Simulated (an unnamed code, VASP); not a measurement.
# CsPbBr3 in two plane-wave programs, part 2 of 2

Wanted: the spread between two codes on one cell, functional and k mesh. The cell is taken from a series of runs on this material, whose earlier steps may have relaxed, scaled, displaced or heated it; both programs get it as it stands.

VASP 6.6.1 and the unnamed code.

So far: The structure; the unnamed code: G0W0 gap, HSE06 form with 60 % exact exchange, screening 0.2078 1/A.

## Step 3: VASP: G0W0 gap, HSE06 form with 60 % exact exchange, screening 0.2078 1/A

Level of this step: G0W0 on HSE06; plane waves and PAW (Cs_sv_GW, Pb_d_GW, Br_GW) (VASP).

The same cell, functional and mesh now go to VASP, with its own data sets.

Lines of VASP's logs that name or quote its potential files are left out.

The run reads the wave functions of an earlier VASP run, which isn't shown here.

INCAR

```
SYSTEM = CsPbBr3
PREC = Accurate
ENCUT = 300
ISMEAR = 0
SIGMA = 0.01
LREAL = .FALSE.
LHFCALC = .TRUE.
AEXX = 0.25
GGA = PE
HFSCREEN = 0.2
LASPH = .TRUE.
NBANDS = 901
PRECFOCK = Fast
ALGO = EVGW0
NELMGW = 1
ENCUTGW = 150
NOMEGA = 64
NBANDSGW = 31
LWAVE = .FALSE.
LCHARG = .FALSE.
```

POSCAR

```
CsPbBr3
1.0
    5.9486308200      0.0000000000      0.0000000000
    0.0000000000      5.9486308200      0.0000000000
    0.0000000000      0.0000000000      5.9486308200
Cs Pb Br
1 1 3
Direct
    0.0000000000      0.0000000000      0.0000000000
    0.5000000000      0.5000000000      0.5000000000
    0.5000000000      0.5000000000      0.0000000000
    0.5000000000      0.0000000000      0.5000000000
    0.0000000000      0.5000000000      0.5000000000
```

KPOINTS

```
Automatic mesh
0
Gamma
2 2 2
0 0 0
```

Potentials, in the order of the species: Cs_sv_GW, Pb_d_GW and Br_GW (PBE family, release 64).

Started as:

```
export OMP_NUM_THREADS=3
mpirun -np 1 vasp_std
```

Numbers of over 12 decimals in the logs are rounded to 6 here.

Log:

```text
[banner, memory and clock lines left out]
running    1 mpi-ranks, on    1 nodes
 distrk:  each k-point on    1 cores,    1 groups
 distr:  one band on    1 cores,    1 groups
 Offloading initialized ...    1 GPUs detected
 POSCAR found type information on POSCAR CsPbBr
 POSCAR found :  3 types and       5 ions
|                                                                             |
|           W    W    AA    RRRRR   N    N  II  N    N   GGGG   !!!           |
|           W    W   A  A   R    R  NN   N  II  NN   N  G    G  !!!           |
|           W    W  A    A  R    R  N N  N  II  N N  N  G       !!!           |
|           W WW W  AAAAAA  RRRRR   N  N N  II  N  N N  G  GGG   !            |
|           WW  WW  A    A  R   R   N   NN  II  N   NN  G    G                |
|           W    W  A    A  R    R  N    N  II  N    N   GGGG   !!!           |
|                                                                             |
|     The default for ENCUTGWSOFT is different in this version of VASP.       |
|     please manually set ENCUTGWSOFT =150 in the INCAR file.                 |
|                                                                             |

 LDA part: xc-table for (Slater+PW92), standard interpolation
 found WAVECAR, reading the header
 POSCAR, INCAR and KPOINTS ok, starting setup
 FFT: planning ... GRIDC
 FFT: planning ... GRID_SOFT
 FFT: planning ... GRID
 reading WAVECAR
 the WAVECAR file was read successfully
 initial charge from wavefunction

 The Fermi energy was updated, please check that it is located mid-gap
 values below the HOMO (VB) or above the LUMO (CB) will cause erroneous energies
 E-fermi :   1.3234

 calculate exact exchange contribution
 the WAVEDER file was read successfully
|                                                                             |
|           W    W    AA    RRRRR   N    N  II  N    N   GGGG   !!!           |
|           W    W   A  A   R    R  NN   N  II  NN   N  G    G  !!!           |
|           W    W  A    A  R    R  N N  N  II  N N  N  G       !!!           |
|           W WW W  AAAAAA  RRRRR   N  N N  II  N  N N  G  GGG   !            |
|           WW  WW  A    A  R   R   N   NN  II  N   NN  G    G                |
|           W    W  A    A  R    R  N    N  II  N    N   GGGG   !!!           |
|                                                                             |
|     Automatic setting of frequency mesh for GW failed. Frequency mesh       |
|     properly not suitable for determining QP energies. Consider             |
|     increasing number of kpoints.                                           |
|                                                                             |

energies w=
    0.000    0.000    1.588    0.000    3.172    0.000    4.749    0.000
    6.317    0.000    7.872    0.000    9.412    0.000   10.936    0.000
   12.441    0.000   13.927    0.000   15.394    0.000   16.840    0.000
   18.268    0.000   19.676    0.000   21.067    0.000   22.442    0.000
   23.802    0.000   25.149    0.000   26.485    0.000   27.812    0.000
   29.133    0.000   30.450    0.000   31.766    0.000   33.083    0.000
   34.405    0.000   35.734    0.000   37.074    0.000   38.428    0.000
   39.799    0.000   41.193    0.000   42.612    0.000   44.062    0.000
   45.548    0.000   47.075    0.000   48.648    0.000   50.276    0.000
   51.965    0.000   53.723    0.000   55.561    0.000   57.488    0.000
   59.516    0.000   61.661    0.000   63.937    0.000   66.364    0.000
   68.964    0.000   71.762    0.000   74.789    0.000   78.083    0.000
   81.687    0.000   85.655    0.000   90.055    0.000   94.968    0.000
  100.500    0.000  106.783    0.000  113.989    0.000  122.348    0.000
  132.164    0.000  143.862    0.000  158.041    0.000  175.582    0.000
  197.830    0.000  226.948    0.000  266.655    0.000  323.920    0.000
 responsefunction array rank=     912
 LDA part: xc-table for (Slater+PW92), standard interpolation

 allocating  64 responsefunctions rank=   912
 shmem allocating  64 responsefunctions rank=   912
 response function shared by NCSHMEM nodes    1
 Doing            64  frequencies on each core in blocks of            64
NQ=   1    0.0000    0.0000    0.0000,
|.........|.........|.........|.........|.........|.........|.........|.........
 performed        546000 updates of chi_q(r,r)
 total number of BLAS operations       3502.41 Gflops
NQ=   2    0.5000    0.0000    0.0000,
|.........|.........|.........|.........|.........|.........|.........|.........
 performed       1316000 updates of chi_q(r,r)
 total number of BLAS operations       8316.18 Gflops
NQ=   3    0.5000    0.5000    0.0000,
|.........|.........|.........|.........|.........|.........|.........|.........
 performed       2086000 updates of chi_q(r,r)
 total number of BLAS operations      13000.15 Gflops
NQ=   4    0.5000    0.5000    0.5000,
|.........|.........|.........|.........|.........|.........|.........|.........
 performed       2632000 updates of chi_q(r,r)
 total number of BLAS operations      16636.88 Gflops
 resolving degeneracies of screened two electron integrals

 calculate QP shifts <psi_nk| G(iteration)W_0 |psi_nk>: iteration 1
 entering main loop
```

From OUTCAR (step 3):

```text
ion  position               nearest neighbor table
   1  0.000  0.000  0.000-
   2  0.500  0.500  0.500-   3 2.97   4 2.97   5 2.97   3 2.97   4 2.97   5 2.97
   3  0.500  0.500  0.000-   2 2.97   2 2.97
   4  0.500  0.000  0.500-   2 2.97   2 2.97
   5  0.000  0.500  0.500-   2 2.97   2 2.97

  LATTYP: Found a simple cubic cell.
 ALAT       =     5.9486308200

 Subroutine GETGRP returns: Found 48 space group operations
 (whereof 48 operations were pure point group operations)

The static configuration has the point symmetry O_h .

 Found      4 irreducible k-points:

   k-points           NKPTS =      4   k-points in BZ     NKDIM =      8   number of bands    NBANDS=    901

   dimension x,y,z NGX =    36 NGY =   36 NGZ =   36
   dimension x,y,z NGXF=    72 NGYF=   72 NGZF=   72

   ENCUT  =  300.0 eV  22.05 Ry    4.70 a.u.   8.40  8.40  8.40*2*pi/ulx,y,z

   NELECT =      46.0000    total number of electrons

  energy-cutoff  :      300.00
  volume of cell :      210.50
      direct lattice vectors                 reciprocal lattice vectors
     5.948630820  0.000000000  0.000000000     0.168105910  0.000000000  0.000000000
     0.000000000  5.948630820  0.000000000     0.000000000  0.168105910  0.000000000
     0.000000000  0.000000000  5.948630820     0.000000000  0.000000000  0.168105910

 k-points in reciprocal lattice and weights: Automatic mesh
   0.00000000  0.00000000  0.00000000       0.125
   0.50000000  0.00000000  0.00000000       0.375
   0.50000000  0.50000000  0.00000000       0.375
   0.50000000  0.50000000  0.50000000       0.125

 E-fermi :   1.3234

 QP shifts <psi_nk| G(iteration)W_0 |psi_nk>: iteration 1
 for sc-GW calculations column KS-energies equals QP-energies in previous step
 and V_xc(KS)=  KS-energies - (<T + V_ion + V_H > + <T+V_H+V_ion>^1  + <V_x>^1)
 k-point   1 :       0.0000    0.0000    0.0000
  band No.  KS-energies  QP-energies   sigma(KS)   V_xc(KS)     V^pw_x(r,r')   Z            occupation Imag(sigma)
    ...
     20      -2.1029      -3.1665     -14.4546     -13.1465     -16.2677       0.8131       2.0000       0.5594
     21      -1.9759      -2.9903     -14.6354     -13.3885     -16.3893       0.8135       2.0000       0.5451
     22      -1.9759      -2.9903     -14.6354     -13.3885     -16.3893       0.8135       2.0000       0.5451
     23      -1.9759      -2.9903     -14.6354     -13.3885     -16.3893       0.8135       2.0000       0.5451
     24       4.1267       4.3786      -5.3272      -5.6175      -2.3666       0.8678       0.0000      -0.4315
     25       5.3089       5.6796      -5.3371      -5.7641      -2.4468       0.8681       0.0000      -0.4349
     26       5.3089       5.6796      -5.3371      -5.7641      -2.4468       0.8681       0.0000      -0.4349
     27       6.0674       6.5091      -6.1106      -6.6232      -3.0386       0.8618       0.0000      -0.4542
    ...

 k-point   2 :       0.5000    0.0000    0.0000
  band No.  KS-energies  QP-energies   sigma(KS)   V_xc(KS)     V^pw_x(r,r')   Z            occupation Imag(sigma)
    ...
     20      -2.2141      -3.2854     -14.2007     -12.8854     -15.9992       0.8145       2.0000       0.5596
     21      -2.0795      -3.1183     -14.4696     -13.1933     -16.2482       0.8139       2.0000       0.5525
     22      -2.0795      -3.1183     -14.4696     -13.1933     -16.2482       0.8139       2.0000       0.5525
     23      -1.3651      -2.4612     -15.0129     -13.6744     -16.2903       0.8188       2.0000       0.4695
     24       3.5373       3.7653      -9.3909      -9.6619      -6.1447       0.8415       0.0000      -0.4740
     25       5.5898       5.9544      -5.9526      -6.3751      -2.9324       0.8631       0.0000      -0.4534
     26       6.1596       6.4080      -5.5381      -5.8257      -2.4940       0.8636       0.0000      -0.4666
     27       6.3258       6.8120      -6.0231      -6.5862      -3.0444       0.8634       0.0000      -0.4567
    ...

 k-point   3 :       0.5000    0.5000    0.0000
  band No.  KS-energies  QP-energies   sigma(KS)   V_xc(KS)     V^pw_x(r,r')   Z            occupation Imag(sigma)
    ...
     20      -2.3198      -3.4127     -14.1718     -12.8290     -15.9946       0.8139       2.0000       0.5672
     21      -2.2503      -3.2945     -14.9682     -13.6862     -16.7091       0.8146       2.0000       0.5440
     22      -1.6190      -2.6357     -14.8257     -13.5730     -16.5573       0.8116       2.0000       0.5315
     23      -0.6026      -1.7327     -15.0593     -13.6912     -16.0215       0.8260       2.0000       0.4184
     24       3.0583       3.2779      -9.0263      -9.2865      -5.8565       0.8441       0.0000      -0.4528
     25       3.0583       3.2779      -9.0263      -9.2865      -5.8565       0.8441       0.0000      -0.4528
     26       5.9168       6.2330      -9.4909      -9.8668      -6.0824       0.8410       0.0000      -0.5484
     27       6.4024       6.9804      -6.1665      -6.8373      -3.0478       0.8617       0.0000      -0.4668
    ...

 k-point   4 :       0.5000    0.5000    0.5000
  band No.  KS-energies  QP-energies   sigma(KS)   V_xc(KS)     V^pw_x(r,r')   Z            occupation Imag(sigma)
    ...
     20      -1.6089      -2.6254     -14.8486     -13.5964     -16.5820       0.8118       2.0000       0.5316
     21      -1.6089      -2.6254     -14.8486     -13.5964     -16.5820       0.8118       2.0000       0.5316
     22      -1.6089      -2.6254     -14.8486     -13.5964     -16.5820       0.8118       2.0000       0.5316
     23       0.1199      -1.0269     -15.1682     -13.7810     -15.8797       0.8267       2.0000       0.3812
     24       2.5270       2.7375      -8.5074      -8.7558      -5.3971       0.8476       0.0000      -0.4371
     25       2.5270       2.7375      -8.5074      -8.7558      -5.3971       0.8476       0.0000      -0.4371
     26       2.5270       2.7375      -8.5074      -8.7558      -5.3971       0.8476       0.0000      -0.4371
     27       5.6608       6.0104      -5.3820      -5.7860      -2.3407       0.8652       0.0000      -0.4473
    ...
```

## Step 4: Side by side

Known differences besides the potentials themselves: exact exchange at q = 0 is treated differently, which shows on coarse meshes; VASP keeps PBE cores, the unnamed code makes them for the functional; fixed occupations in the unnamed code, narrow Gaussian smearing in VASP; the data sets hold 44 valence electrons in the unnamed code (on its PAW soft_1 files) and 46 in VASP; the cutoff is 420 eV in the unnamed code and 300 eV in VASP; the unnamed code integrates over frequency by contour deformation, VASP on a grid of NOMEGA points; the unnamed code's G0W0 levels solve the quasiparticle equation, VASP's are linearised. Total energies have different zeros and are not compared.

The two programs side by side:

| quantity | unnamed code | VASP | difference |
| --- | --- | --- | --- |
| G0W0 gap on the mesh (eV) | 3.82 | 3.76 | +0.05 |
| Kohn-Sham gap under it (eV) | 3.49 | 2.41 | +1.08 |

VASP's log warns that its frequency grid doesn't suit quasiparticle energies on this mesh.

## Step 5: Outcome

```yaml
difference_in_g0w0_gap_on_the_mesh_g0w0_gap_hse06_form_with_60_exact_exchange_screening_0p2078_1_a: 0.055 eV
```

In words: The difference in G0W0 gap on the mesh is 0.055 eV (G0W0 gap, HSE06 form with 60 % exact exchange, screening 0.2078 1/A). The data sets hold unlike numbers of valence electrons (44 in the unnamed code and 46 in VASP), so part of the differences comes from the potentials. Such differences can come from data sets, numerical settings and the points named under the comparisons, not from the functional's error against experiment.

## Correction: the share of exact exchange, and the frequency grid

The two programs did not start from the same functional. The comparison was meant to have 60 % exact exchange, as the headings say and as the unnamed code was given, but the INCAR of VASP's run of step 3 has AEXX = 0.25. That is a valid input, so VASP had no reason to object, and the first comparison says nothing about the programs. The ground state, the empty bands and the GW step all have to be run again with the right share.

The frequency grid needs mending too. The log has this warning:

```text
 -----------------------------------------------------------------------------
|                                                                             |
|           W    W    AA    RRRRR   N    N  II  N    N   GGGG   !!!           |
|           W    W   A  A   R    R  NN   N  II  NN   N  G    G  !!!           |
|           W    W  A    A  R    R  N N  N  II  N N  N  G       !!!           |
|           W WW W  AAAAAA  RRRRR   N  N N  II  N  N N  G  GGG   !            |
|           WW  WW  A    A  R   R   N   NN  II  N   NN  G    G                |
|           W    W  A    A  R    R  N    N  II  N    N   GGGG   !!!           |
|                                                                             |
|     Automatic setting of frequency mesh for GW failed. Frequency mesh       |
|     properly not suitable for determining QP energies. Consider             |
|     increasing number of kpoints.                                           |
|                                                                             |
 -----------------------------------------------------------------------------
```

The input set NOMEGA = 64 and nothing else about the grid, which reaches 324 eV with a spacing of 1.52 eV near 10 eV. Its first step, 1.59 eV, is too large beside a starting gap of 2.41 eV. The warning suggests more k points, but the grid itself can be refined on the same mesh. Unless CSHIFT is set, fewer frequencies also mean a wider broadening of the response, and a wide broadening shifts the quasiparticle levels.

The cure is more frequencies, with the end of the grid's dense part (OMEGAMAX) set by hand. CSHIFT is fixed as well, or the broadening would change with every grid. After a fresh ground state and empty bands, the GW step runs with these changes:

```diff
-AEXX = 0.25
+AEXX = 0.6
-HFSCREEN = 0.2
+HFSCREEN = 0.2078
-NOMEGA = 64
+NOMEGA = 384
+MAXMEM = 1400
+OMEGAMAX = 30
+CSHIFT = 0.2
```

MAXMEM only caps each rank's memory. Started by `mpirun -np 17 vasp_std`, it gives these band edges in OUTCAR:

```text
 k-point   4 :       0.5000    0.5000    0.5000
  band No.  KS-energies  QP-energies   sigma(KS)   V_xc(KS)     V^pw_x(r,r')   Z            occupation Imag(sigma)
    ...
     23      -0.6229      -0.9866     -15.1077     -14.6642     -15.8745       0.8202       2.0000       0.0160
     24       2.9207       2.8741      -8.3572      -8.3012      -5.1294       0.8320       0.0000      -0.0338
```

All runs of the test:

| run | NOMEGA | OMEGAMAX (eV) | CSHIFT (eV) | spacing near 10 eV (eV) | grid warning | gap (eV) |
| --- | --- | --- | --- | --- | --- | --- |
| first run | 64 | default | default | 1.52 | yes | 3.764 |
| with AEXX mended | 64 | default | default | 1.67 | yes | 4.284 |
| test | 192 | 30 | 0.4 | 0.31 | no | 3.871 |
| test | 192 | 30 | 0.2 | 0.31 | no | 3.868 |
| rerun | 384 | 30 | 0.2 | 0.15 | no | 3.861 |

Doubling the grid from 192 to 384 points moves the gap by 7 meV, and the warning is gone. Halving the broadening from 0.4 to 0.2 eV moves it by 4 meV. The rerun is thus converged in the frequency integration to about 0.02 eV. Differences are taken before rounding. The first run was on 1 × NVIDIA H100 80GB HBM3 (shared with other runs) with 1 MPI rank × 3 threads of AMD EPYC 7R13 (Zen 3), shared host. The new runs used another build of VASP 6.6.1, on 17 MPI ranks of AMD EPYC (Zen 3) in a virtual machine, shared host.

The quasiparticle gap on this mesh is 3.86 eV, not 3.76 eV: the first set-up put it 0.10 eV (2 %) too low. Convergence in the bands, the response cutoff and the k mesh is a separate matter, which this test doesn't settle.

Beside the unnamed code, whose run is unchanged:

| quantity (eV) | unnamed code | VASP, first | VASP, rerun | difference, first | difference, rerun |
| --- | --- | --- | --- | --- | --- |
| G0W0 gap | 3.82 | 3.76 | 3.86 | +0.05 | -0.04 |
| starting gap | 3.49 | 2.41 | 3.54 | +1.08 | -0.05 |

The two programs' G0W0 gaps were 0.05 eV apart, and now are 0.04 eV apart. The difference has changed sign.

[Lines on the potential files, build, host, timing and source positions are cut from VASP's logs without a mark.]

[Logs are printed without paths, hosts, clocks, repeated set-up lines and the standing remarks that a program may print on its own settings, such as how far it seeks lower states.]

[Hosts, paths, dates, database ids (printed as entryN), source tags and the programs' standing remarks are cut or masked in the printed files.]
